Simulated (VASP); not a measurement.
# How SCF threshold and SCF solver change a VASP run on Fe (Iron-alpha), part 3 of 3

How sensitive are energy and pressure of Fe (Iron-alpha) to the SCF threshold and SCF solver? The series runs use r2SCAN. The start is a cell from a database of measured crystal structures.

VASP 6.6.1; r2SCAN, spin-polarised from a ferromagnetic start (one magnetic atom a cell); plane waves and PAW (Fe).

Still holding for the runs below: The cell holds one magnetic atom, so no antiferromagnetic order fits into it. The k-mesh is coarse for a metal.

So far. Step 13 (SCF solver: ALGO = Damped): Against the first of the series the energy stays within 0.01 meV an atom; the pressure moves by -0.07 GPa, after 28 cycles in 28 s. Step 14 (SCF solver: AMIX = 0.1, BMIX = 0.01): Against the first of the series the energy stays within 0.01 meV an atom; the pressure moves by -0.03 GPa, after 22 cycles in 21 s.

## (15) SCF solver: AMIX = 0.8

INCAR reads:

```
SYSTEM = Fe
PREC = Accurate
ENCUT = 400
EDIFF = 1E-06
NELM = 100
ISMEAR = -1
SIGMA = 0.05
LREAL = .FALSE.
ALGO = Normal
METAGGA = R2SCAN
LASPH = .TRUE.
NBANDS = 10
ISPIN = 2
MAGMOM = 3
LMAXMIX = 4
LORBIT = 11
LWAVE = .FALSE.
LCHARG = .FALSE.
KPAR = 2
ISIF = 2
AMIX = 0.8
```

POSCAR reads:

```
Fe
1.0
   -1.4332500000      1.4332500000      1.4332500000
    1.4332500000     -1.4332500000      1.4332500000
    1.4332500000      1.4332500000     -1.4332500000
Fe
1
Direct
    0.0000000000      0.0000000000      0.0000000000
```

KPOINTS reads:

```
Automatic mesh
0
Gamma
9 9 9
0 0 0
```

The projector-augmented-wave data sets are Fe (PBE family, release 64).

Launch:

```
> mpirun -np 2 vasp_std
```

Output:

```text
[... set-up lines as in an earlier step ...]
 entering main loop
       N       E                     dE             d eps       ncg     rms          rms(c)
[... 5 cycles as in an earlier step ...]
DAV:   6    -0.163102069229E+02   -0.86872E+00   -0.47262E+01  1536   0.100E+02    0.183E+01
DAV:   7    -0.142987952353E+02    0.20114E+01   -0.13413E+01  1522   0.470E+01    0.813E+00
DAV:   8    -0.143557984834E+02   -0.57003E-01   -0.20390E-01  1486   0.578E+00    0.171E+00
DAV:   9    -0.143513959158E+02    0.44026E-02   -0.36686E-02  1450   0.207E+00    0.675E-01
[...]
DAV:  21    -0.143625413364E+02    0.22250E-05   -0.34882E-09   706   0.102E-03    0.134E-04
DAV:  22    -0.143625433841E+02   -0.20477E-05   -0.15610E-09   706   0.604E-04    0.521E-05
DAV:  23    -0.143625427133E+02    0.67080E-06   -0.19202E-10   706   0.182E-04
   1 F= -.14362543E+02 E0= -.14360070E+02  d E =-.494452E-02  mag=     2.5700
```

Run time: 35 s. Hardware: 2 MPI ranks of Intel Xeon Platinum 8488C (Sapphire Rapids), shared host; peak memory 0.24 GiB; 68 s of CPU time.

OUTCAR, selected parts (step 15):

```text
  Total       -0.2446209     -0.2446209     -0.2446209      0.0000000     -0.0000000      0.0000000
  in kB      -33.2796115    -33.2796115    -33.2796115      0.0000000     -0.0000000      0.0000000
  external PRESSURE =     -33.2796115 kB  Pullay stress =       0.0000000 kB

  FREE ENERGIE OF THE ION-ELECTRON SYSTEM (eV)
  ---------------------------------------------------
  free  energy   TOTEN  =       -14.3625427133 eV

  energy  without entropy=      -14.3575981889  energy(sigma->0) =      -14.36007045

[... 4 parts as in an earlier step ...]

[... 1 further part left out ...]
[key lines of the parts left out:]
E-fermi :   5.4979
```

Against the first of the series the energy stays within 0.01 meV an atom; the pressure moves by -0.06 GPa, after 23 cycles in 35 s.

## (16) SCF solver: IMIX = 1, AMIX = 0.2

Changes to INCAR since step 15:

```diff
@@ -20,2 +20,3 @@
 ISIF = 2
-AMIX = 0.8
+IMIX = 1
+AMIX = 0.2
```

POSCAR is that of step 15.

KPOINTS is that of step 15.

Launch:

```
> mpirun -np 2 vasp_std
```

Output:

```text
[... set-up lines as in an earlier step ...]
 entering main loop
       N       E                     dE             d eps       ncg     rms          rms(c)
[... 5 cycles as in an earlier step ...]
DAV:   6    -0.141266740688E+02    0.13148E+01   -0.52699E+00  1480   0.343E+01    0.610E+00
DAV:   7    -0.142880260808E+02   -0.16135E+00   -0.34083E-01  1558   0.715E+00    0.505E+00
DAV:   8    -0.143375960952E+02   -0.49570E-01   -0.11791E-01  1514   0.376E+00    0.420E+00
DAV:   9    -0.143567848559E+02   -0.19189E-01   -0.38508E-02  1576   0.199E+00    0.350E+00
[...]
DAV:  22    -0.143625375168E+02    0.63007E-05   -0.75500E-06  1456   0.206E-02    0.212E-01
DAV:  23    -0.143625350418E+02    0.24751E-05   -0.50626E-06  1434   0.168E-02    0.169E-01
DAV:  24    -0.143625346144E+02    0.42739E-06   -0.33989E-06  1370   0.137E-02
   1 F= -.14362535E+02 E0= -.14360057E+02  d E =-.495433E-02  mag=     2.5707
```

It took 42 s on 2 MPI ranks; peak memory 0.21 GiB.

From OUTCAR (step 16):

```text
  Total       -0.1407103     -0.1407103     -0.1407103      0.0000000     -0.0000000     -0.0000000
  in kB      -19.1430276    -19.1430276    -19.1430276      0.0000000     -0.0000000     -0.0000000
  external PRESSURE =     -19.1430276 kB  Pullay stress =       0.0000000 kB

  FREE ENERGIE OF THE ION-ELECTRON SYSTEM (eV)
  ---------------------------------------------------
  free  energy   TOTEN  =       -14.3625346144 eV

  energy  without entropy=      -14.3575802875  energy(sigma->0) =      -14.36005745

 magnetization (x)
# of ion       s       p       d       tot
------------------------------------------
    1       -0.016  -0.120   2.778   2.642

[... 3 parts as in an earlier step ...]

[... 1 further part left out ...]
[key lines of the parts left out:]
E-fermi :   5.4982
```

Against the first of the series the energy moves by +0.01 meV an atom and the pressure by +1.35 GPa, after 24 cycles in 42 s.

## (17) The SCF solver series as a table

This step: convergence of r2SCAN results with the solver; plane waves and PAW (VASP 6.6.1).

No new run; the numbers come from the runs before.

Differences are taken from the run with ALGO = Normal. Results of the series, by row:

| setting | status | energy less the reference (meV/atom) | pressure (GPa) | moment (μB) | SCF cycles | wall time (s) |
| --- | --- | --- | --- | --- | --- | --- |
| ALGO = Normal | converged | 0 | -3.268 | 2.57 | 15 | 17.4 |
| ALGO = Fast | converged | -8.00e-5 | -3.32 | 2.57 | 18 | 16.8 |
| ALGO = VeryFast | converged | 5.00e-5 | -3.202 | 2.57 | 22 | 26 |
| ALGO = All | converged | 5.70e-4 | -3.288 | 2.57 | 19 | 54 |
| ALGO = Damped | converged | 0.00221 | -3.337 | 2.57 | 28 | 28 |
| AMIX = 0.1, BMIX = 0.01 | converged | 1.50e-4 | -3.3 | 2.57 | 22 | 21 |
| AMIX = 0.8 | converged | 1.30e-4 | -3.328 | 2.57 | 23 | 35 |
| IMIX = 1, AMIX = 0.2 | converged | 0.01313 | -1.914 | 2.571 | 24 | 42 |

## (18) What came out

| Property | Result |
| --- | --- |
| SCF threshold from which the energy stays within 10 meV/atom of the reference | EDIFF = 0.01 |
| SCF threshold from which the energy stays within 1 meV/atom of the reference | EDIFF = 0.001 |
| SCF threshold from which the pressure stays within 0.2 GPa of the reference | EDIFF = 1E-04 |
| spread of the pressure over the SCF threshold | 7.16 GPa |
| spread of the energy over the SCF threshold | 3.07 meV/atom |
| fewest SCF cycles | ALGO = Normal (15) |
| most SCF cycles among converged runs | ALGO = Damped (28) |
| spread of the pressure over the SCF solver | 1.42 GPa |
| spread of the energy over the SCF solver | 0.0132 meV/atom |

In words: From EDIFF = 0.001 on, the energy stays within 1 meV an atom of the reference, at 42 % of its time. The pressure holds within 0.2 GPa from EDIFF = 1E-04 on. The loosest stop saves 13 of 22 cycles and costs +3.1 meV an atom, +6.18 GPa. All SCF solvers that converged agree within 0.05 meV an atom. No setting beats the 17 s of ALGO = Normal by a fifth or more; the slowest converged run is ALGO = All, at 54 s. On a shared host such times are rough. Yet the pressure of IMIX = 1, AMIX = 0.2 is +1.35 GPa off: EDIFF tests the energy, which is second order in the error of the density, while the stress is first order. Forces vanish by symmetry in this cell, so the series can't test them.

## Correction: the electronic cycle stopped too early

The electronic cycle of the single point in step 16 ended like this:

```text
DAV:  22    -0.143625375168E+02    0.63007E-05   -0.75500E-06  1456   0.206E-02    0.212E-01
DAV:  23    -0.143625350418E+02    0.24751E-05   -0.50626E-06  1434   0.168E-02    0.169E-01
DAV:  24    -0.143625346144E+02    0.42739E-06   -0.33989E-06  1370   0.137E-02
```

It met EDIFF = 1e-06 eV while the density's residual, rms(c) in the last column, was still 0.017. EDIFF only tests the change in energy from one step to the next, and that can pause while the density is still moving.

The rerun has a tighter EDIFF. Changes to INCAR:

```diff
-EDIFF = 1E-06
+EDIFF = 1E-09
-NELM = 100
+NELM = 300
```

Started by `mpirun -np 2 vasp_std`, it ends with:

```text
DAV:  53    -0.143625428108E+02   -0.14002E-08   -0.59571E-11   724   0.463E-05    0.207E-04
DAV:  54    -0.143625428124E+02   -0.15489E-08   -0.40822E-11   720   0.377E-05    0.166E-04
DAV:  55    -0.143625428122E+02    0.19429E-09   -0.27833E-11   724   0.319E-05
   1 F= -.14362543E+02 E0= -.14360071E+02  d E =-.494455E-02  mag=     2.5700
```

The runs of the test:

| run | EDIFF (eV) | last rms(c) | energy (eV) | pressure (GPa) | moment of the cell (μB) | largest atomic moment (μB) | wall time |
| --- | --- | --- | --- | --- | --- | --- | --- |
| first run | 1e-06 | 1.7e-02 | -14.3601 | -1.91 | 2.571 | 2.642 | 42 s |
| the same again | 1e-06 | 1.7e-02 | -14.3601 | -1.91 | 2.571 | 2.642 | 32 s |
| test | 1e-08 | 9.6e-05 | -14.3601 | -3.32 | 2.570 | 2.641 | 71 s |
| rerun | 1e-09 | 1.7e-05 | -14.3601 | -3.33 | 2.570 | 2.641 | 78 s |

The last two rows agree within 0.0001 eV, 0.01 GPa and 0.001 μB, so these results are converged in this setting to about that. The first run was on 2 MPI ranks of Intel Xeon Platinum 8488C (Sapphire Rapids), shared host. The new runs used another build of VASP 6.6.1, on 2 MPI ranks of AMD EPYC (Zen 4) in a virtual machine, shared host.

These results rest on several runs, and are worked out again with the rerun of each one that had the fault:

| result | first | from the reruns | change |
| --- | --- | --- | --- |
| energy less the reference, IMIX = 1, AMIX = 0.2 (meV/atom) | 0.0 | 0.0 | 0.0 |

The pressure goes from -1.91 to -3.33 GPa. The new values replace the first ones. The other numbers above are still those of the first settings.

[Lines on the potential files, build, host, timing and source positions are cut from VASP's logs without a mark.]

[Logs are printed without paths, hosts, clocks, repeated set-up lines and the standing remarks that a program may print on its own settings, such as how far it seeks lower states.]

[Hosts, paths, dates, database ids (printed as entryN), source tags and the programs' standing remarks are cut or masked in the printed files.]
